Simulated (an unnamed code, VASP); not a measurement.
# Mo2N in two plane-wave programs

Aim: how closely do two programs agree when they are given the same cell, functional and k mesh? The structure shown is the end of the unnamed-code relaxation below.

Program: the unnamed code. Level of theory: plane waves, with VASP 6.6.1 beside it; single point at LDA. Results are calculated unless marked as measured.

## 1. The structure

The cell holds 3 atoms: 1 N and 2 Mo. Its edges and angles: a = 2.758 Å, b = 2.758 Å, c = 28.600 Å, α = 90.0°, β = 90.0°, γ = 120.0°. Vacuum lies along c.

## 2. The unnamed code: relaxation, LDA

The unnamed code runs on its default PAW (the set named soft_2) files.

This run makes the geometry at which the two programs are then compared.

The input, input.yaml:

```yaml
crystal:
  lattice:
    - [2.7587677785, 0.0, 0.0]
    - [-1.3793838892, 2.3891629793, 0.0]
    - [0.0, 0.0, 28.6]
  atoms:
    - { symbol: "N", position: [0.0, 0.0, 0.3496503497] }
    - { symbol: Mo, position: [0.3333333333, 0.6666666667, 0.3975544587] }
    - { symbol: Mo, position: [0.6666666667, 0.3333333333, 0.3017462406] }
  periodic: [true, true, false]
kpoints:
  mp_grid: { grid: [18, 18, 1] }
hamiltonian:
  xc: lda
scf:
  occupations: { method: methfessel_paxton, width: 0.15 }
output:
  forces: true
  stress: true
  eigenvalues: true
  write_density: true
  write_potential: true
  elf: true
  volumetric_format: npy
relax:
  adjacent_minimum: "off"
  f_tol: 0.001
  max_steps: 60
  cell: { stress_2d_tol: 0.002 }
```

Launch:

```
$ dft run input.yaml --threads 8 --pin off --max-ram 14336MiB --backend cpu --events-out ev --progress --plain --runs-dir out
```

Some long numbers in the logs are rounded to 6 decimals here.

Output:

```text
Engine: dft, aarch64-unknown-linux-gnu
Pseudopotentials: kind: paw
Pseudopotential: N, paw, valence charge 5, recommended cutoff 420 eV (normal), N.paw
Pseudopotential: Mo, paw, valence charge 14, recommended cutoff 420 eV (normal), Mo.paw
Functional definition: SPW92
  exchange = slater_x
  correlation = pw_c
Crystal: 3 atoms, lattice volume = 188.507 Å³
Basis set: ecut = 420 eV, 3677 PW (Γ)
Bands: 21, of which v1, the nominal top of the filled ones, is band 17 counted from 1 (16 counted from 0)
Symmetry: 12 space group operations
Space group: P-3m1 (ITA 164), of the structure as read, at distance tolerance 5.7e-5 Å
k-points: 37 of 324
Non-local potential: N, projectors of the file, l = 0: 2, l = 1: 2, l = 2: 1
Non-local potential: Mo, projectors of the file, l = 0: 3, l = 1: 2, l = 2: 2, l = 3: 1
PAW form: soft (Blöchl's): semilocal exchange-correlation on the pseudo side does not see the compensation charge
PAW frozen core: N, regenerated for the run's functional, and the local potential with it (the file was generated under x = pbe(κ = 0.804, μ = 0.219515), c = pbe(β = 0.066725))
PAW frozen core: Mo, regenerated for the run's functional, and the local potential with it (the file was generated under x = pbe(κ = 0.804, μ = 0.219515), c = pbe(β = 0.066725))
PAW one-centre angular grid: N, 110 points (default); XC on 64 Gauss nodes
PAW one-centre angular grid: Mo, 590 points (default); XC on 64 Gauss nodes
Initial density: superposition of atomic densities (neutral atoms: chi_scale 0, normalization atom), corrected by the library's trained network
Initial wavefunctions: pseudopotential atomic-orbital guess
Functional: x = slater, c = lda
SCF iter   1: F=—  HF=-10057.593475 eV  |F-HF|=—  |Δ(HF+E_count)|=         —  Δρ=8.56e-3  dr2=1.57e-1  ethr=1.77e-3  ⟨swp⟩=12.5  Hψ=6288  notcnv=0
preconditioner: auto → LDOS  [metal: Δε(μ)=0.063 eV  Ē_g=6.818 eV  σ=0.150 eV  W_gap=0.35  n_scr=18 (ndim 8)  ℏωp=11.2 eV  f_vac=0.745  D(μ)=2.61/eV (n_scr^D=14)  β→1.0]
SCF iter   2: F=—  HF=-10057.570657 eV  |F-HF|=—  |Δ(HF+E_count)|=   2.28e-2  S|Δr|=    0.00e0  Δρ=4.23e-3  dr2=2.23e-2  ethr=4.76e-4  ⟨swp⟩=3.3  Hψ=2024  notcnv=0  defer=1
SCF iter   3: F=—  HF=-10057.564412 eV  |F-HF|=—  |Δ(HF+E_count)|=   6.24e-3  S|Δr|=    0.00e0  Δρ=6.72e-4  dr2=1.11e-3  ethr=6.76e-5  ⟨swp⟩=3.6  Hψ=1751  notcnv=0  defer=1
SCF iter   4: F=—  HF=-10057.564255 eV  |F-HF|=—  |Δ(HF+E_count)|=   1.57e-4  S|Δr|=    0.00e0  Δρ=2.17e-4  dr2=3.41e-4  ethr=3.36e-6  ⟨swp⟩=3.2  Hψ=1728  notcnv=0  defer=1
SCF iter   5: F=—  HF=-10057.564200 eV  |F-HF|=—  |Δ(HF+E_count)|=   5.53e-5  S|Δr|=    0.00e0  Δρ=5.95e-5  dr2=1.29e-5  ethr=1.03e-6  ⟨swp⟩=4.0  Hψ=1682  notcnv=0  defer=1
SCF iter   6: F=—  HF=-10057.564354 eV  |F-HF|=—  |Δ(HF+E_count)|=   1.54e-4  S|Δr|=    0.00e0  Δρ=1.71e-5  dr2=1.32e-6  ethr=3.92e-8  ⟨swp⟩=4.1  Hψ=1916  notcnv=0  defer=1
iter 7 did not close the SCF: its close was put off until two iterations running show no level that it waits for move by more than its bar (scf_convergence_deferred on its scf_iter line)
SCF iter   7: F=-10057.564354 eV  HF=-10057.564354 eV  |F-HF|=1.11e-8  |Δ(HF+E_count)|=   3.55e-7  S|Δr|=    0.00e0  Δρ=5.19e-6  dr2=5.05e-8  ethr=3.03e-10  ⟨swp⟩=20.8  Hψ=10635  notcnv=0
iter 8 did not close the SCF: its close was put off until two iterations running show no level that it waits for move by more than its bar (scf_convergence_deferred on its scf_iter line)
SCF iter   8: F=-10057.564354 eV  HF=-10057.564354 eV  |F-HF|=1.71e-9  |Δ(HF+E_count)|=   1.23e-8  S|Δr|=    0.00e0  Δρ=8.91e-7  dr2=1.15e-9  ethr=1.53e-10  ⟨swp⟩=12.8  Hψ=7668  notcnv=0
SCF iter   9: F=-10057.564354 eV  HF=-10057.564354 eV  |F-HF|=1.27e-11  |Δ(HF+E_count)|=   1.90e-9  S|Δr|=    0.00e0  Δρ=1.52e-7  dr2=4.99e-11  ethr=3.47e-12  ⟨swp⟩=10.7  Hψ=6271  notcnv=0
SCF 1 converged in 9 iterations: F = -10057.564354 eV  dr2 = 4.99e-11
  greatest PAW one-centre occupation: 0.999 electrons in one spin orbital (limit 2), on the Mo atom at site 2 (counted from 0), in its partial waves of l = 0
relax step   1: F+E_penalty+E_count = -10057.56435433 eV  Δ(F+E_penalty+E_count) = +0.000e0 eV  max|allowed force component| = 2.214e-3 eV/Å  Δτ_max = 0.0000 Å  P = -0.035 N/m  Ω = 188.507 Å³  fix = [c, alpha, beta]  reactions: c -0.000 N/m  (9 SCF iters, dr2 threshold 1.00e-7 eV, accepted)
[...]
relax step   4: F+E_penalty+E_count = -10057.56440980 eV  Δ(F+E_penalty+E_count) = -3.245e-6 eV  max|allowed force component| = 4.298e-5 eV/Å  Δτ_max = 0.0002 Å  P = -0.000 N/m  Ω = 188.381 Å³  energy of the carried Pulay correction = +4.803e-5 eV  fix = [c, alpha, beta]  reactions: c -0.000 N/m  (5 SCF iters, dr2 threshold 1.37e-10 eV, accepted)
[...]
relax step   5: F+E_penalty+E_count = -10057.56436969 eV  Δ(F+E_penalty+E_count) = +4.011e-5 eV  max|allowed force component| = 4.503e-5 eV/Å  Δτ_max = 0.0000 Å  P = -0.001 N/m  Ω = 188.381 Å³  fix = [c, alpha, beta]  reactions: c -0.000 N/m  stress off target by 1.46e-3 N/m on what of the cell is left free  SCF on the basis re-selected at this cell (its energy is not comparable with the rows above)  (7 SCF iters)
basis re-selected at this cell: Δ(F+E_penalty+E_count) = +4.011e-5 eV, ΔP = -0.001 N/m vs the last step (what re-selecting the basis moved, of the pressure what is left beyond the Pulay correction that the steps carried, after the strain that the cell walked since its last selection, with what the two solves' SCF thresholds leave and, on support functions, any second-order correction that the steps lacked; it is no m [...]
WARN: The output density's exchange-correlation potential varies sharply where the density is thin. Do not read a vacuum level from v_tot or v_xc, or from such a field of the output density. On a cell that repeats whose density bears no net charge and no dipole along the vacuum's axis use v_es (v_loc + v_h of the components); under efield.dipole_correction with no amplitude use v_es + v_field, which holds any externa [...]
SCF converged after 7 iterations
Stability not checked: this state was not tested for a lower state beside it, because cold or Methfessel-Paxton smearing, or corrected tetrahedra, fill the levels in a way that the test cannot read (fill_not_monotonic; see scf.lower_state_search)
Free energy (F): -10057.564370 eV
Harris-Foulkes:  -10057.564370 eV  (|F-HF|=3.27e-11)
Internal energy: -10057.563687 eV  (E = F + TS)
E sigma→0 (E₀):  -10057.564199 eV
Entropy (-TS):   -0.000683 eV (-0.228 meV/atom)
Fermi energy:    -5.365987 eV
--- Per-component energies (eV) ---
  E_band       = -938.853276
  E_kinetic    = 1016.621304
  E_local      = -85568.261072  (includes V_loc(G=0)·N_el)
  E_nonlocal   = 343.849755
  E_hartree    = 42058.080214
  E_xc         = -423.255293
  E_vxc        = -531.957312  (∫ρ·V_xc dr)
  E_paw        = -6297.282829  (= ΣΔE_a)
  E_vpaw       = -315.266590  (= ΣTr[D̂ρ^β])
  E_aug_tail   = 0.000189  (compensation charges beyond the density's cutoff)
  E_ewald      = 38811.658368
  E_core_change = 1.025676  (= ΣΔE_core)
  E_smearing   = -0.000683  (= −TS)
  E_closure    = 0.000000  (closes the sum)
  Σ components = -10057.564370   (vs F -10057.564370, Δ=0.00e0)
--- Forces (eV/Å), atoms counted from 1 ---
  atom   1  N      0.00000000    -0.00000000     0.00000000
  atom   2  Mo    -0.00000000     0.00000000    -0.00004503
  atom   3  Mo     0.00000000    -0.00000000     0.00004503
  max |Σ_I F_I| component: 9.25e-18 eV/Å
--- 2D stress c σ (N/m, compression-positive) ---
       -0.001465      -0.000000       0.000000
       -0.000000      -0.001465       0.000000
        0.000000       0.000000      -0.000000
  P = ½ c Tr σ = -0.0015 N/m
--- Band table (eV; the first three rows and the last of 37) ---
  k-point 0: bands = [... 13 lower, -6.6899, -6.6899, -6.4671, -6.3907, -5.7839, -4.9249, -4.9249, -4.4290]
  k-point 1: bands = [... 13 lower, -6.9818, -6.5822, -6.4102, -6.3947, -5.8468, -5.0400, -5.0208, -4.3020]
  k-point 2: bands = [... 13 lower, -7.4760, -6.6667, -6.3309, -6.2639, -5.7642, -5.1148, -5.1144, -4.1088]
  k-point 36: bands = [... 13 lower, -7.0109, -7.0109, -6.7173, -4.5832, -4.5832, -3.4480, -3.4480, -2.3339]
--- Relaxed structure (4 steps of the walk, 4 accepted, 1 SCFs on fresh bases) ---
  F+E_penalty+E_count = -10057.56436969 eV   max|allowed force component| = 4.503e-5 eV/Å   (the final SCF, on the basis selected at the relaxed cell)
  cell:  # Å, volume = 188.3810 Å³
    - [2.757847, -2.8857823780696094e-11, 0]
    - [-1.378924, 2.388366, 0]
    - [0, 0, 28.6]
  atoms:
    - { symbol: N, position: [0, 0, 0.349650] }
    - { symbol: Mo, position: [0.333333, 0.666667, 0.397596] }
    - { symbol: Mo, position: [0.666667, 0.333333, 0.301705] }
```

Wall time 7.5 s (8 threads of Arm Neoverse V2, shared host).

## 3. VASP: single point, LDA, pair 1

The same cell, functional (in two slightly different forms), mesh and smearing now go to VASP, with its own data sets.

Lines of VASP's logs that name or quote its potential files are left out.

The input, INCAR:

```
SYSTEM = Mo2N
PREC = Accurate
ENCUT = 520
EDIFF = 1E-06
NELM = 120
ISMEAR = 1
SIGMA = 0.15
LREAL = .FALSE.
ALGO = Normal
GGA = PW92
NBANDS = 22
LASPH = .TRUE.
LORBIT = 11
LWAVE = .FALSE.
LCHARG = .FALSE.
ISIF = 2
LDIPOL = .TRUE.
IDIPOL = 3
DIPOL = 0.5 0.5 0.35
LVHAR = .TRUE.
GGA_COMPAT = .FALSE.
NELMDL = -8
KPAR = 2
```

The input, POSCAR:

```
Mo2N
1.0
    2.7578474350      0.0000000000      0.0000000000
   -1.3789237175      2.3883659385      0.0000000000
    0.0000000000      0.0000000000     28.6000000000
N Mo
1 2
Direct
    0.0000000000      0.0000000000      0.3496503497
    0.3333333333      0.6666666667      0.3975955888
    0.6666666667      0.3333333333      0.3017051106
```

The input, KPOINTS:

```
Automatic mesh
0
Gamma
18 18 1
0 0 0
```

Potentials, in the order of the species: N and Mo_sv (LDA family, release 64).

Launch:

```
$ mpirun -np 2 vasp_std
```

Output:

```text
[banner, memory and clock lines left out]
running    2 mpi-ranks, on    1 nodes
 distrk:  each k-point on    1 cores,    2 groups
 distr:  one band on    1 cores,    1 groups

 POSCAR found type information on POSCAR N Mo
 POSCAR found :  2 types and       3 ions
|                                                                             |
|               ----> ADVICE to this user running VASP <----                  |
|                                                                             |
|     You enforced a specific xc type in the INCAR file but a different       |
|     [... a line on the potential file left out ...]
|     I HOPE YOU KNOW WHAT YOU ARE DOING!                                     |
|                                                                             |

 LDA part: xc-table for (Slater(with rela. corr.)+PW92), standard interpolation
 POSCAR, INCAR and KPOINTS ok, starting setup
 FFT: planning ... GRIDC
 FFT: planning ... GRID_SOFT
 FFT: planning ... GRID
 WAVECAR not read
 entering main loop
       N       E                     dE             d eps       ncg     rms          rms(c)
DAV:   1     0.302340177449E+03    0.30234E+03   -0.18861E+04  2212   0.121E+03
DAV:   2    -0.162685792741E+02   -0.31861E+03   -0.30709E+03  2026   0.355E+02
DAV:   3    -0.347029304815E+02   -0.18434E+02   -0.17779E+02  2056   0.768E+01
DAV:   4    -0.352507263511E+02   -0.54780E+00   -0.54138E+00  1940   0.117E+01
DAV:   5    -0.352685576697E+02   -0.17831E-01   -0.17795E-01  2078   0.186E+00
DAV:   6    -0.352693671229E+02   -0.80945E-03   -0.80939E-03  2068   0.291E-01
DAV:   7    -0.352693744258E+02   -0.73029E-05   -0.73026E-05  2084   0.326E-02
DAV:   8    -0.352693746246E+02   -0.19884E-06   -0.19861E-06  1536   0.441E-03    0.330E+01
DAV:   9    -0.319025896935E+02    0.33668E+01   -0.21448E+01  1808   0.327E+01    0.854E+00
DAV:  10    -0.315373796371E+02    0.36521E+00   -0.37535E+00  1806   0.132E+01    0.807E+00
DAV:  11    -0.313759802874E+02    0.16140E+00   -0.77754E-01  1938   0.670E+00    0.913E-01
DAV:  12    -0.313722721233E+02    0.37082E-02   -0.37193E-02  1826   0.170E+00    0.415E-01
DAV:  13    -0.313714323220E+02    0.83980E-03   -0.24382E-03  2072   0.363E-01    0.955E-02
DAV:  14    -0.313715020674E+02   -0.69745E-04   -0.38227E-04  1956   0.149E-01    0.420E-02
[...]
DAV:  18    -0.313721227102E+02   -0.61501E-04   -0.66094E-06  1642   0.895E-03    0.336E-03
DAV:  19    -0.313722269200E+02   -0.10421E-03   -0.10008E-05  1382   0.817E-03    0.384E-03
DAV:  20    -0.313722505523E+02   -0.23632E-04   -0.19949E-06  1258   0.563E-03    0.143E-03
DAV:  21    -0.313722647738E+02   -0.14222E-04   -0.61443E-07  1112   0.404E-03    0.546E-04
DAV:  22    -0.313722758004E+02   -0.11027E-04   -0.63014E-07  1108   0.149E-03    0.919E-04
DAV:  23    -0.313722807022E+02   -0.49018E-05   -0.16473E-07  1086   0.105E-03    0.162E-04
DAV:  24    -0.313722831615E+02   -0.24592E-05   -0.84147E-08  1040   0.545E-04    0.243E-04
DAV:  25    -0.313722838787E+02   -0.71726E-06   -0.25177E-08   946   0.381E-04
   1 F= -.31372284E+02 E0= -.31372076E+02  d E =-.623917E-03
```

OUTCAR, selected parts (step 3):

```text
ion  position               nearest neighbor table
   1  0.000  0.000  0.350-   2 2.10   3 2.10   3 2.10   2 2.10   3 2.10   2 2.10
   2  0.333  0.667  0.398-   1 2.10   1 2.10   1 2.10   3 3.17   3 3.17   3 3.17
   3  0.667  0.333  0.302-   1 2.10   1 2.10   1 2.10   2 3.17   2 3.17   2 3.17

  LATTYP: Found a hexagonal cell.
 ALAT       =     2.7578474350
 C/A-ratio  =    10.3704068750

 Subroutine GETGRP returns: Found 12 space group operations
 (whereof  6 operations were pure point group operations)

The static configuration has the point symmetry C_3v.
 The point group associated with its full space group is D_3d.

 Found     37 irreducible k-points:

   k-points           NKPTS =     37   k-points in BZ     NKDIM =     37   number of bands    NBANDS=     22

   dimension x,y,z NGX =    24 NGY =   24 NGZ =  216
   dimension x,y,z NGXF=    48 NGYF=   48 NGZF=  432

   ENCUT  =  520.0 eV  38.22 Ry    6.18 a.u.   5.13  5.13 53.18*2*pi/ulx,y,z

   NELECT =      33.0000    total number of electrons

 k-points in reciprocal lattice and weights: Automatic mesh
   0.00000000  0.00000000  0.00000000       0.003
   0.05555556  0.00000000  0.00000000       0.019
   0.11111111  0.00000000  0.00000000       0.019
   0.16666667 -0.00000000  0.00000000       0.019
   0.22222222  0.00000000  0.00000000       0.019
   0.27777778  0.00000000  0.00000000       0.019
   0.33333333 -0.00000000  0.00000000       0.019
   0.38888889 -0.00000000  0.00000000       0.019
   0.44444444  0.00000000  0.00000000       0.019
[...]
0.33333333  0.27777778  0.00000000       0.037
   0.33333333  0.33333333  0.00000000       0.006

 dipolmoment           0.000000      0.000000      0.000000 electrons x Angstroem

 average (electrostatic) potential at core
       1 -72.1902       2 -83.9920       3 -83.9920

 E-fermi :  -1.8517

 k-point     1 :       0.0000    0.0000    0.0000
  band No.  band energies     occupation
    ...
     14      -3.1780      2.00000
     15      -3.1780      2.00000
     16      -2.9440      2.00000
     17      -2.8745      2.00000
     18      -2.2578      2.00087
     19      -1.4078     -0.00023
     20      -1.4078     -0.00023
     21      -0.9185     -0.00000
     22      -0.9185     -0.00000

 k-point     2 :       0.0556    0.0000    0.0000
  band No.  band energies     occupation
    ...
     14      -3.4704      2.00000
     15      -3.0703      2.00000
     16      -2.8882      2.00000
     17      -2.8736      2.00000
     18      -2.3289      2.00007
     19      -1.5230     -0.00821
     20      -1.5054     -0.00521
     21      -0.7897     -0.00000
     22      -0.4882     -0.00000

 k-point     3 :       0.1111    0.0000    0.0000
  band No.  band energies     occupation
    ...
     14      -3.9645      2.00000
     15      -3.1473      2.00000
     16      -2.8103      2.00000
     17      -2.7519      2.00000
     18      -2.2501      2.00112
     19      -1.6009     -0.03959
     20      -1.5962     -0.03682
     21      -0.5949     -0.00000
     22       0.2558     -0.00000

  Total        0.2458402      0.2458402      0.1457415      0.0000000      0.0000000     -0.0000000
  in kB        2.0908670      2.0908670      1.2395292      0.0000000      0.0000000     -0.0000000
  external PRESSURE =       1.8070878 kB  Pullay stress =       0.0000000 kB

  energy-cutoff  :      520.00
  volume of cell :      188.38
      direct lattice vectors                 reciprocal lattice vectors
     2.757847435  0.000000000  0.000000000     0.362601639  0.209348154  0.000000000
    -1.378923717  2.388365938  0.000000000     0.000000000  0.418696308  0.000000000
     0.000000000  0.000000000 28.600000000     0.000000000  0.000000000  0.034965035

 POSITION                                       TOTAL-FORCE (eV/Angst)
 -----------------------------------------------------------------------------------
      0.00000      0.00000     10.00000         0.000000      0.000000      0.000000
     -0.00000      1.59224     11.37123        -0.000000      0.000000      0.065579
      1.37892      0.79612      8.62877         0.000000     -0.000000     -0.065579
 -----------------------------------------------------------------------------------
    total drift:                                0.000000     -0.000000      0.000045

  FREE ENERGIE OF THE ION-ELECTRON SYSTEM (eV)
  ---------------------------------------------------
  free  energy   TOTEN  =       -31.3722838787 eV

  energy  without entropy=      -31.3716599614  energy(sigma->0) =      -31.37207591

 vacuum level on the upper side and lower side of the slab         3.508         3.508

 total charge
# of ion       s       p       d       tot
------------------------------------------
    1        1.243   2.496   0.000   3.739
    2        2.328   6.213   3.992  12.532
    3        2.328   6.213   3.992  12.532
--------------------------------------------------
tot          5.898  14.922   7.984  28.804

[... 3 further parts left out ...]
```

This run has no spin polarisation, so a moment on Mo, if there is one, isn't seen. Its electron count is odd, so without a moment it is a metal by construction.

(Continued in part 2 of 2.)

[Lines on the potential files, build, host, timing and source positions are cut from VASP's logs without a mark.]

[Logs are printed without paths, hosts, clocks, repeated set-up lines and the standing remarks that a program may print on its own settings, such as how far it seeks lower states.]

[Hosts, paths, dates, database ids (printed as entryN), source tags and the programs' standing remarks are cut or masked in the printed files.]
